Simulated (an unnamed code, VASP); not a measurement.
**GaN in two plane-wave programs**

One calculation is typed for both programs; each brings its own data sets and cutoff. How far apart do they land?

Calculated with the unnamed code; plane waves, with VASP 6.6.1 beside it; G0W0 gap at PBE.

## Step 1: Set-up

Symmetry: F-43m, No. 216, cubic system. Conventional cell: a = 4.507 Å, b = 4.507 Å, c = 4.507 Å, α = 90.00°, β = 90.00°, γ = 90.00°. Nearest to Ga lie 4 N at 1.95 Å. N has 4 Ga at 1.95 Å nearest. Farther neighbours and most contacts between anions are not listed.

## Step 2: VASP: G0W0 gap, PBE

Quasiparticle shifts depend on high empty states and on the cores, so they are the hardest test of two PAW sets.

Lines of VASP's logs that name or quote its potential files are left out.

The run reads the wave functions of an earlier VASP run, which isn't shown here.

The input, INCAR:

```
SYSTEM = GaN
PREC = Accurate
ENCUT = 450
ISMEAR = 0
SIGMA = 0.01
LREAL = .FALSE.
GGA = PE
NBANDS = 56
ALGO = EVGW0
NELMGW = 1
ENCUTGW = 100
NOMEGA = 48
PRECFOCK = Fast
NBANDSGW = 24
LWAVE = .FALSE.
LCHARG = .FALSE.
```

The input, POSCAR:

```
GaN
1.0
    0.0000000000      2.2535006075      2.2535006075
    2.2535006075      0.0000000000      2.2535006075
    2.2535006075      2.2535006075      0.0000000000
Ga N
1 1
Direct
    0.0000000000      0.0000000000      0.0000000000
    0.7500000000      0.7500000000      0.7500000000
```

The input, KPOINTS:

```
Automatic mesh
0
Gamma
4 4 4
0 0 0
```

PAW data sets: Ga_d_GW and N_GW (PBE family, release 64).

The run is started by

```sh
> mpirun -np 8 vasp_std
```

Numbers of over 12 decimals in the logs are rounded to 6 here.

Log:

```text
[banner, memory and clock lines left out]
running    8 mpi-ranks, on    1 nodes
 distrk:  each k-point on    8 cores,    1 groups
 distr:  one band on    1 cores,    8 groups

 POSCAR found type information on POSCAR GaN
 POSCAR found :  2 types and       2 ions
|                                                                             |
|           W    W    AA    RRRRR   N    N  II  N    N   GGGG   !!!           |
|           W    W   A  A   R    R  NN   N  II  NN   N  G    G  !!!           |
|           W    W  A    A  R    R  N N  N  II  N N  N  G       !!!           |
|           W WW W  AAAAAA  RRRRR   N  N N  II  N  N N  G  GGG   !            |
|           WW  WW  A    A  R   R   N   NN  II  N   NN  G    G                |
|           W    W  A    A  R    R  N    N  II  N    N   GGGG   !!!           |
|                                                                             |
|     For optimal performance we recommend to set                             |
|       NCORE = 2 up to number-of-cores-per-socket                            |
|     NCORE specifies how many cores store one orbital (NPAR=cpu/NCORE).      |
|     This setting can greatly improve the performance of VASP for DFT.       |
|     The default, NCORE=1 might be grossly inefficient on modern             |
|     multi-core architectures or massively parallel machines. Do your [...]  |
|     Unfortunately you need to use the default for GW and RPA                |
|     calculations (for HF NCORE is supported but not extensively tested      |
|     yet).                                                                   |
|                                                                             |

|                                                                             |
|           W    W    AA    RRRRR   N    N  II  N    N   GGGG   !!!           |
|           W    W   A  A   R    R  NN   N  II  NN   N  G    G  !!!           |
|           W    W  A    A  R    R  N N  N  II  N N  N  G       !!!           |
|           W WW W  AAAAAA  RRRRR   N  N N  II  N  N N  G  GGG   !            |
|           WW  WW  A    A  R   R   N   NN  II  N   NN  G    G                |
|           W    W  A    A  R    R  N    N  II  N    N   GGGG   !!!           |
|                                                                             |
|     The default for ENCUTGWSOFT is different in this version of VASP.       |
|     please manually set ENCUTGWSOFT =100 in the INCAR file.                 |
|                                                                             |

 LDA part: xc-table for (Slater+PW92), standard interpolation
 found WAVECAR, reading the header
 POSCAR, INCAR and KPOINTS ok, starting setup
 FFT: planning ... GRIDC
 FFT: planning ... GRID_SOFT
 FFT: planning ... GRID
 reading WAVECAR
 the WAVECAR file was read successfully
 initial charge from wavefunction

 The Fermi energy was updated, please check that it is located mid-gap
 values below the HOMO (VB) or above the LUMO (CB) will cause erroneous energies
 E-fermi :   5.9930

 calculate exact exchange contribution
 the WAVEDER file was read successfully
energies w=
    0.000    0.000    0.748    0.000    1.493    0.000    2.232    0.000
    2.962    0.000    3.682    0.000    4.390    0.000    5.086    0.000
    5.769    0.000    6.439    0.000    7.097    0.000    7.744    0.000
    8.382    0.000    9.013    0.000    9.638    0.000   10.259    0.000
   10.879    0.000   11.501    0.000   12.127    0.000   12.759    0.000
   13.402    0.000   14.058    0.000   14.732    0.000   15.427    0.000
   16.149    0.000   16.903    0.000   17.696    0.000   18.535    0.000
   19.428    0.000   20.388    0.000   21.425    0.000   22.556    0.000
   23.801    0.000   25.183    0.000   26.735    0.000   28.496    0.000
   30.520    0.000   32.879    0.000   35.671    0.000   39.037    0.000
   43.183    0.000   48.418    0.000   55.243    0.000   64.506    0.000
   77.782    0.000   98.348    0.000  134.358    0.000  213.262    0.000
 responsefunction array rank=      64
 LDA part: xc-table for (Slater+PW92), standard interpolation

 allocating   6 responsefunctions rank=    64
 shmem allocating  48 responsefunctions rank=    64
 response function shared by NCSHMEM nodes    1
 Doing            6  frequencies on each core in blocks of           48
NQ=   1    0.0000    0.0000    0.0000,
|.........|.........|.........|.........|.........|.........|.........|.........
 performed         75000 updates of chi_q(r,r)
 total number of BLAS operations          2.11 Gflops
NQ=   2    0.2500    0.0000    0.0000,
|.........|.........|.........|.........|.........|.........|.........|.........
 performed        225000 updates of chi_q(r,r)
 total number of BLAS operations          5.76 Gflops
NQ=   3    0.5000    0.0000    0.0000,
|.........|.........|.........|.........|.........|.........|.........|.........
 performed        354000 updates of chi_q(r,r)
 total number of BLAS operations          8.56 Gflops
NQ=   4    0.2500    0.2500    0.0000,
|.........|.........|.........|.........|.........|.........|.........|.........
 performed        504000 updates of chi_q(r,r)
 total number of BLAS operations         11.82 Gflops
NQ=   5    0.5000    0.2500    0.0000,
|.........|.........|.........|.........|.........|.........|.........|.........
 performed        714000 updates of chi_q(r,r)
 total number of BLAS operations         16.02 Gflops
NQ=   6   -0.2500    0.2500    0.0000,
|.........|.........|.........|.........|.........|.........|.........|.........
 performed        902000 updates of chi_q(r,r)
 total number of BLAS operations         20.92 Gflops
NQ=   7    0.5000    0.5000    0.0000,
|.........|.........|.........|.........|.........|.........|.........|.........
 performed       1015000 updates of chi_q(r,r)
 total number of BLAS operations         23.01 Gflops
NQ=   8   -0.2500    0.5000    0.2500,
|.........|.........|.........|.........|.........|.........|.........|.........
 performed       1160000 updates of chi_q(r,r)
 total number of BLAS operations         26.66 Gflops
 resolving degeneracies of screened two electron integrals

 calculate QP shifts <psi_nk| G(iteration)W_0 |psi_nk>: iteration 1
 entering main loop
```

Hardware: 8 MPI ranks of Intel Xeon Platinum 8488C (Sapphire Rapids), shared host.

From OUTCAR (step 2):

```text
ion  position               nearest neighbor table
   1  0.000  0.000  0.000-   2 1.95   2 1.95   2 1.95   2 1.95
   2  0.750  0.750  0.750-   1 1.95   1 1.95   1 1.95   1 1.95

  LATTYP: Found a face centered cubic cell.
 ALAT       =     4.5070012150

 Subroutine GETGRP returns: Found 24 space group operations
 (whereof 24 operations were pure point group operations)

The static configuration has the point symmetry T_d .

 Found      8 irreducible k-points:

   k-points           NKPTS =      8   k-points in BZ     NKDIM =     64   number of bands    NBANDS=     56

   dimension x,y,z NGX =    24 NGY =   24 NGZ =   24
   dimension x,y,z NGXF=    48 NGYF=   48 NGZF=   48

   ENCUT  =  450.0 eV  33.07 Ry    5.75 a.u.   5.51  5.51  5.51*2*pi/ulx,y,z

   NELECT =      18.0000    total number of electrons

  energy-cutoff  :      450.00
  volume of cell :       22.89
      direct lattice vectors                 reciprocal lattice vectors
     0.000000000  2.253500607  2.253500607    -0.221877020  0.221877020  0.221877020
     2.253500607  0.000000000  2.253500607     0.221877020 -0.221877020  0.221877020
     2.253500607  2.253500607  0.000000000     0.221877020  0.221877020 -0.221877020

 k-points in reciprocal lattice and weights: Automatic mesh
   0.00000000  0.00000000  0.00000000       0.016
   0.25000000  0.00000000  0.00000000       0.125
   0.50000000  0.00000000  0.00000000       0.062
   0.25000000  0.25000000  0.00000000       0.094
   0.50000000  0.25000000  0.00000000       0.375
  -0.25000000  0.25000000  0.00000000       0.188
   0.50000000  0.50000000  0.00000000       0.047
  -0.25000000  0.50000000  0.25000000       0.094

 E-fermi :   5.9930

 QP shifts <psi_nk| G(iteration)W_0 |psi_nk>: iteration 1
 for sc-GW calculations column KS-energies equals QP-energies in previous step
 and V_xc(KS)=  KS-energies - (<T + V_ion + V_H > + <T+V_H+V_ion>^1  + <V_x>^1)
 k-point   1 :       0.0000    0.0000    0.0000
  band No.  KS-energies  QP-energies   sigma(KS)   V_xc(KS)     V^pw_x(r,r')   Z            occupation Imag(sigma)
    ...
      6      -8.0792     -11.3906     -26.3625     -21.8068     -35.1914       0.7269       2.0000       0.2031
      7       5.1406       4.8418     -18.1245     -17.7294     -21.5295       0.7562       2.0000       0.1077
      8       5.1406       4.8418     -18.1245     -17.7294     -21.5295       0.7562       2.0000       0.1077
      9       5.1406       4.8418     -18.1245     -17.7294     -21.5295       0.7562       2.0000       0.1077
     10       6.8453       7.5580     -12.4506     -13.3575      -8.7499       0.7859       0.0000      -0.0917
     11      15.3934      16.1843     -10.4135     -11.4239      -5.3195       0.7828       0.0000      -0.1542
     12      15.3934      16.1843     -10.4135     -11.4239      -5.3195       0.7828       0.0000      -0.1542
     13      15.3934      16.1843     -10.4135     -11.4239      -5.3195       0.7828       0.0000      -0.1542
    ...

 k-point   2 :       0.2500    0.0000    0.0000
  band No.  KS-energies  QP-energies   sigma(KS)   V_xc(KS)     V^pw_x(r,r')   Z            occupation Imag(sigma)
    ...
      6      -8.0177     -10.8868     -24.4038     -20.4368     -33.0106       0.7232       2.0000       0.3598
      7       1.2679       0.5950     -16.0617     -15.1516     -19.9361       0.7394       2.0000       0.1578
      8       4.6193       4.2647     -17.6908     -17.2217     -21.1445       0.7559       2.0000       0.1096
      9       4.6193       4.2647     -17.6908     -17.2217     -21.1445       0.7559       2.0000       0.1096
     10       9.1848      10.0349     -12.5953     -13.6880      -8.5462       0.7779       0.0000      -0.1054
     11      13.8967      14.8064     -11.6392     -12.8257      -6.6529       0.7667       0.0000      -0.1564
     12      15.8510      16.6377     -10.6483     -11.6619      -5.4303       0.7762       0.0000      -0.1771
     13      15.8510      16.6377     -10.6483     -11.6619      -5.4303       0.7762       0.0000      -0.1771
    ...

 k-point   3 :       0.5000    0.0000    0.0000
  band No.  KS-energies  QP-energies   sigma(KS)   V_xc(KS)     V^pw_x(r,r')   Z            occupation Imag(sigma)
    ...
      6      -6.8008      -9.1227     -23.1291     -19.9090     -31.4122       0.7211       2.0000       0.4487
      7      -1.9214      -2.6835     -14.0372     -12.9728     -18.6141       0.7160       2.0000       0.3191
      8       4.1709       3.7762     -17.3740     -16.8498     -20.8972       0.7531       2.0000       0.1157
      9       4.1709       3.7762     -17.3740     -16.8498     -20.8972       0.7531       2.0000       0.1157
     10       9.7499      10.5604     -11.5326     -12.5594      -7.2095       0.7893       0.0000      -0.1102
     11      13.8566      14.8043     -12.8186     -14.0994      -7.5298       0.7399       0.0000      -0.1865
     12      15.4497      16.1211     -10.5109     -11.3706      -5.4401       0.7809       0.0000      -0.1689
     13      15.4497      16.1211     -10.5109     -11.3706      -5.4401       0.7809       0.0000      -0.1689
    ...

 k-point   4 :       0.2500    0.2500    0.0000
  band No.  KS-energies  QP-energies   sigma(KS)   V_xc(KS)     V^pw_x(r,r')   Z            occupation Imag(sigma)
    ...
      6      -7.8785     -10.6993     -24.2413     -20.3452     -32.7843       0.7240       2.0000       0.3595
      7       1.6976       1.0781     -16.6397     -15.8070     -20.4692       0.7439       2.0000       0.1458
      8       3.6483       3.1740     -16.9088     -16.2782     -20.4573       0.7521       2.0000       0.1186
      9       3.6483       3.1740     -16.9088     -16.2782     -20.4573       0.7521       2.0000       0.1186
     10       9.6969      10.4211     -12.3493     -13.2794      -8.2896       0.7786       0.0000      -0.1099
     11      12.4985      13.4320     -11.0977     -12.2850      -6.3876       0.7862       0.0000      -0.1248
     12      16.7167      17.0678      -9.9461     -10.3974      -4.8103       0.7780       0.0000      -0.2058
     13      17.0930      18.0291     -11.5213     -12.7580      -5.8734       0.7570       0.0000      -0.2464
    ...

[... 4 further parts left out ...]
```

## Going back to the frequency grid

One setting of VASP's run of step 2 needs a second look, although the log doesn't warn of it: the frequency grid. The input set NOMEGA = 48 and nothing else about the grid, which reaches 213 eV with a spacing of 0.62 eV near 10 eV. Unless CSHIFT is set, fewer frequencies also mean a wider broadening of the response, and a wide broadening shifts the quasiparticle levels.

The rerun takes more frequencies, sets the end of the grid's dense part (OMEGAMAX), and fixes CSHIFT so that grid and broadening can be tested one at a time. After a fresh ground state and empty bands, the GW step runs with these changes:

```diff
-NOMEGA = 48
+NOMEGA = 384
+MAXMEM = 1400
+OMEGAMAX = 30
+CSHIFT = 0.2
```

MAXMEM only caps each rank's memory. Started by `mpirun -np 4 vasp_std`, it gives these band edges in OUTCAR:

```text
 k-point   1 :       0.0000    0.0000    0.0000
  band No.  KS-energies  QP-energies   sigma(KS)   V_xc(KS)     V^pw_x(r,r')   Z            occupation Imag(sigma)
    ...
      9       5.1406       4.8612     -18.1025     -17.7293     -21.5295       0.7487       2.0000       0.0424
     10       6.8453       7.5356     -12.4663     -13.3575      -8.7499       0.7745       0.0000      -0.0426
```

The series that tests it:

| run | NOMEGA | OMEGAMAX (eV) | CSHIFT (eV) | spacing near 10 eV (eV) | gap (eV) |
| --- | --- | --- | --- | --- | --- |
| first run | 48 | default | default | 0.62 | 2.716 |
| the same again | 48 | default | default | 0.62 | 2.716 |
| test | 192 | 30 | 0.4 | 0.30 | 2.701 |
| test | 192 | 30 | 0.2 | 0.30 | 2.671 |
| rerun | 384 | 30 | 0.2 | 0.15 | 2.674 |

Doubling the grid from 192 to 384 points moves the gap by 4 meV. Halving the broadening from 0.4 to 0.2 eV moves it by 31 meV. That leaves about 0.03 eV of doubt from the frequency integration. Differences are taken before rounding. The first run was on 8 MPI ranks of Intel Xeon Platinum 8488C (Sapphire Rapids), shared host. The new runs used another build of VASP 6.6.1, on 4 MPI ranks of AMD EPYC (Zen 3) in a virtual machine, shared host.

The quasiparticle gap on this mesh is 2.67 eV, not 2.72 eV: the first grid put it 0.04 eV (2 %) too high. Any other number that rests on VASP's first quasiparticle levels is still that of the coarse grid. The reruns keep the bands, response cutoff and k mesh of the first, so they say nothing about convergence in those.

[end of part 1 of 2]

[Lines on the potential files, build, host, timing and source positions are cut from VASP's logs without a mark.]

[Logs are printed without paths, hosts, clocks, repeated set-up lines and the standing remarks that a program may print on its own settings, such as how far it seeks lower states.]

[Hosts, paths, dates, database ids (printed as entryN), source tags and the programs' standing remarks are cut or masked in the printed files.]
